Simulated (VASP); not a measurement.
# MgCdSeS: structure and properties in VASP, part 8 of 8

Aim: relax MgCdSeS, then compute properties on the relaxed cell. The cell is invented: it takes the structure of a Materials Project entry for ZnCdSeS (space group 156 there), with some of its atoms replaced by other elements, volume scaled by an estimate. It may not be a known or stable phase.

VASP 6.6.1, plane waves and PAW; the level of theory is named at each step.

So far. Step 10 (Elastic tensor by finite strains (PBE + D3(BJ)), try 2): B/G is 3.54, which by Pugh's rule of thumb (1.75) points to a ductile solid. With the density of 4.07 g/cm³ the Hill moduli give sound speeds of 4.28 km/s (longitudinal) and 1.94 km/s (transverse), and from their mean a Debye temperature of 222 K. The relaxed cell has a = 4.148, c = 6.786 Å (conventional setting).

## Step 12: Total and projected DOS (PBE + D3(BJ)), changed input

Level of this step: PBE with D3(BJ); plane waves and PAW (Cd, Se, S, Mg); invented cell (VASP).

A density of states needs more k-points than a total energy; ISMEAR = -5 takes tetrahedra, and LORBIT projects the states on the PAW spheres. The mesh is finer than in the run before. Some settings are moved from the usual, to see what they do.

File INCAR:

```
SYSTEM = MgCdSeS
PREC = Accurate
ENCUT = 200
EDIFF = 1E-06
NELM = 100
ISMEAR = -4
SIGMA = 0.3
LREAL = .FALSE.
ALGO = Normal
GGA = PE
IVDW = 12
NBANDS = 27
LORBIT = 11
LWAVE = .FALSE.
LCHARG = .FALSE.
KPAR = 2
NEDOS = 2001
```

File POSCAR:

```
MgCdSeS
1.0
    4.1477180915     -0.0000000035      0.0000000000
   -2.0738595516      3.5920294095      0.0000000000
    0.0000000000      0.0000000000      6.7863525304
Cd Se S Mg
1 1 1 1
Direct
    0.0000000000      0.0000000000      0.5157483855
    0.3333333300      0.6666666700      0.3624382654
    0.0000000000      0.0000000000      0.8895062893
    0.3333333300      0.6666666700      0.9843070599
```

File KPOINTS:

```
Automatic mesh
0
Gamma
9 9 5
0 0 0
```

The projector-augmented-wave data sets are Cd, Se, S and Mg (PBE family, release 64).

Run with:

```sh
$ mpirun -np 2 vasp_std
```

Output:

```text
[... set-up lines as in an earlier step ...]
 entering main loop
       N       E                     dE             d eps       ncg     rms          rms(c)
DAV:   1     0.608160789096E+02    0.60816E+02   -0.64155E+03  2903   0.376E+02
DAV:   2    -0.116388130559E+02   -0.72455E+02   -0.70391E+02  3311   0.120E+02
DAV:   3    -0.141723165690E+02   -0.25335E+01   -0.25231E+01  3246   0.207E+01
DAV:   4    -0.141866205192E+02   -0.14304E-01   -0.14302E-01  3266   0.175E+00
DAV:   5    -0.141867307706E+02   -0.11025E-03   -0.11025E-03  3153   0.145E-01    0.977E+00
DAV:   6    -0.130504434209E+02    0.11363E+01   -0.21030E+00  2948   0.116E+01    0.563E+00
DAV:   7    -0.130351246808E+02    0.15319E-01   -0.65122E-01  3270   0.368E+00    0.320E+00
DAV:   8    -0.130436391022E+02   -0.85144E-02   -0.55537E-02  2975   0.156E+00    0.471E-01
DAV:   9    -0.130423570111E+02    0.12821E-02   -0.55253E-03  2897   0.570E-01    0.115E-01
DAV:  10    -0.130429047371E+02   -0.54773E-03   -0.66963E-04  2983   0.110E-01    0.498E-02
DAV:  11    -0.130430312794E+02   -0.12654E-03   -0.16584E-04  3043   0.745E-02    0.297E-02
DAV:  12    -0.130430382528E+02   -0.69734E-05   -0.22243E-05  3140   0.241E-02    0.827E-03
DAV:  13    -0.130430395376E+02   -0.12848E-05   -0.17233E-06  3116   0.629E-03    0.333E-03
DAV:  14    -0.130430397546E+02   -0.21703E-06   -0.44548E-07  2617   0.303E-03
   1 F= -.14225080E+02 E0= -.14225080E+02  d E =0.000000E+00
```

Wall time 13 s (2 MPI ranks of AMD EPYC 7R43, shared host); peak memory 0.26 GiB; 25 s of CPU time.

Parts of OUTCAR (step 12):

```text
   ENCUT  =  200.0 eV  14.70 Ry    3.83 a.u.   4.78  4.78  7.83*2*pi/ulx,y,z

   NELECT =      26.0000    total number of electrons

 E-fermi :   1.5456

 k-point     1 :       0.0000    0.0000    0.0000
  band No.  band energies     occupation
    ...
      9      -0.0769      2.00000
     10      -0.0769      2.00000
     11       0.9748      2.00000
     12       1.5420      2.00000
     13       1.5420      2.00000
     14       2.9997      0.00000
     15       4.7187      0.00000
     16       7.8282      0.00000
     17       7.8282      0.00000
     18       8.0022      0.00000
    ...

 Edisp (eV)   -1.18204

  Total     -16.46962   -16.46963   -16.43324     0.00000     0.00000     0.00000
  in kB    -260.98092  -260.98094  -260.40441     0.00004     0.00000     0.00000
  external pressure =     -260.79 kB  Pullay stress =        0.00 kB

 POSITION                                       TOTAL-FORCE (eV/Angst)
 -----------------------------------------------------------------------------------
      0.00000      0.00000      3.50005        -0.000000     -0.000000     -0.002779
     -0.00000      2.39469      2.45963        -0.000000      0.000000      0.025772
      0.00000      0.00000      6.03650         0.000000     -0.000000     -0.018772
     -0.00000      2.39469      6.67985         0.000000      0.000000     -0.004221
 -----------------------------------------------------------------------------------
    total drift:                                0.000014      0.000002      0.000034

  FREE ENERGIE OF THE ION-ELECTRON SYSTEM (eV)
  ---------------------------------------------------
  free  energy   TOTEN  =       -14.2250803387 eV

  energy  without entropy=      -14.2250803387  energy(sigma->0) =      -14.22508034

[... 5 parts as in an earlier step ...]

[... 11 further parts left out ...]
```

The run converged; its settings lie outside those of the reference runs, so its numbers are set aside.

Against the sound run on this cell (density of states (PBE + D3(BJ))) the energy at zero smearing moves by +181.9 meV an atom and the pressure by -26.07 GPa.

Settings moved from the usual: ENCUT = 200, ISMEAR = -4 and SIGMA = 0.3.

The cutoff falls from 400 to 200 eV, which shrinks the basis; the stress suffers most (Pulay stress), and PAW energies need not rise evenly as the basis shrinks.

## Step 13: Summary of results

```
relaxed volume                                             : 25.28 Å³/atom
relaxed conventional cell a, b, c                          : 4.148, 4.148, 6.786 Å; angles 90.0, 90.0, 120.0°
space group after relaxing, within 0.02 Å                  : P3m1 (No. 156)
band gap                                                   : 1.46 eV, direct
gap among the points of the DOS mesh alone, an upper bound : 1.46 eV
band gap (PBE + D3(BJ) + SOC)                              : 1.34 eV, direct
highest zone-centre mode                                   : 319 cm⁻¹
bulk modulus (Hill)                                        : 54.2 GPa
shear modulus (Hill)                                       : 15.3 GPa
Debye temperature from the elastic constants               : 222 K
```

**Reading.** With PBE + D3(BJ), MgCdSeS relaxes to 25.28 Å³/atom in space group P3m1 (held by the symmetry of the run) and has a direct gap of 1.46 eV. Band structure (PBE + D3(BJ) + SOC): The path shows a direct gap of 1.34 eV (valence top at Γ, conduction bottom at Γ). Vibrations at Γ (PBE + D3(BJ)): The highest mode in this list at Γ, 318.8 cm⁻¹, has its largest share on Mg (55 % of the kinetic energy). Response to an electric field (PBE + D3(BJ)): The principal values of the electronic dielectric tensor with local fields are 5.40, 5.68 and 5.68. Response to an electric field (PBE + D3(BJ)): Mean Born effective charge: Cd1 2.07, Se2 -2.05, S3 -2.01, Mg4 1.99 e. LASPH was switched on together with spin-orbit coupling, so shifts put down to the coupling hold both changes. Semilocal functionals usually underestimate gaps. Modes at Γ alone can't show that the crystal is stable at other wave vectors, and the LO-TO splitting is not included. No search among competing phases was made. All values are for a static lattice at zero temperature.

## A fault in the set-up: too coarse a k mesh for the dielectric tensor

The run discussed here is from an earlier part, so its input isn't shown above.

The dielectric tensor of the dielectric run of MgCdSeS at PBE with D3(BJ) comes from a 7×7×4 mesh. It converges far more slowly with the k mesh than the energy does, because the transitions with the least energy weigh most and often lie in a small part of the zone. VASP doesn't warn of that, so only denser meshes can show it.

The rerun has a denser mesh.

KPOINTS:

```
Automatic mesh
0
Gamma
14 14 8
0 0 0
```

VASP rounds the bands to 24 for these ranks. The runs side by side:

| run | k mesh | ε∞ xx | ε∞ zz | Born charge xx of the first Se (e) | Born charge zz of the first Se (e) | wall time |
| --- | --- | --- | --- | --- | --- | --- |
| first run | 7×7×4 | 5.676 | 5.395 | -2.073 | -2.011 | 7.3 min |
| the same again | 7×7×4 | 5.676 | 5.395 | -2.073 | -2.011 | 61 s |
| test | 11×11×6 | 5.459 | 5.349 | -2.034 | -2.009 | 3 min |
| rerun | 14×14×8 | 5.440 | 5.344 | -2.031 | -2.009 | 5.9 min |

The last two rows agree within 0.020 in ε∞ and 0.003 e, so these results are converged in this setting to about that. The first run was on 2 MPI ranks of AMD EPYC 7R43 (Zen 3), shared host. The new runs used another build of VASP 6.6.1, on 16 MPI ranks of AMD EPYC (Zen 4) in a virtual machine, shared host.

ε∞ xx goes from 5.676 to 5.440 (-4.2 %). These values supersede the first ones. Other numbers and conclusions above still rest on the first settings, and may be off too.

[Lines on the potential files, build, host, timing and source positions are cut from VASP's logs without a mark.]

[Logs are printed without paths, hosts, clocks, repeated set-up lines and the standing remarks that a program may print on its own settings, such as how far it seeks lower states.]

[Hosts, paths, dates, database ids (printed as entryN), source tags and the programs' standing remarks are cut or masked in the printed files.]

[A measured line is paired with the nearest computed mode of its activity, which favours agreement.]
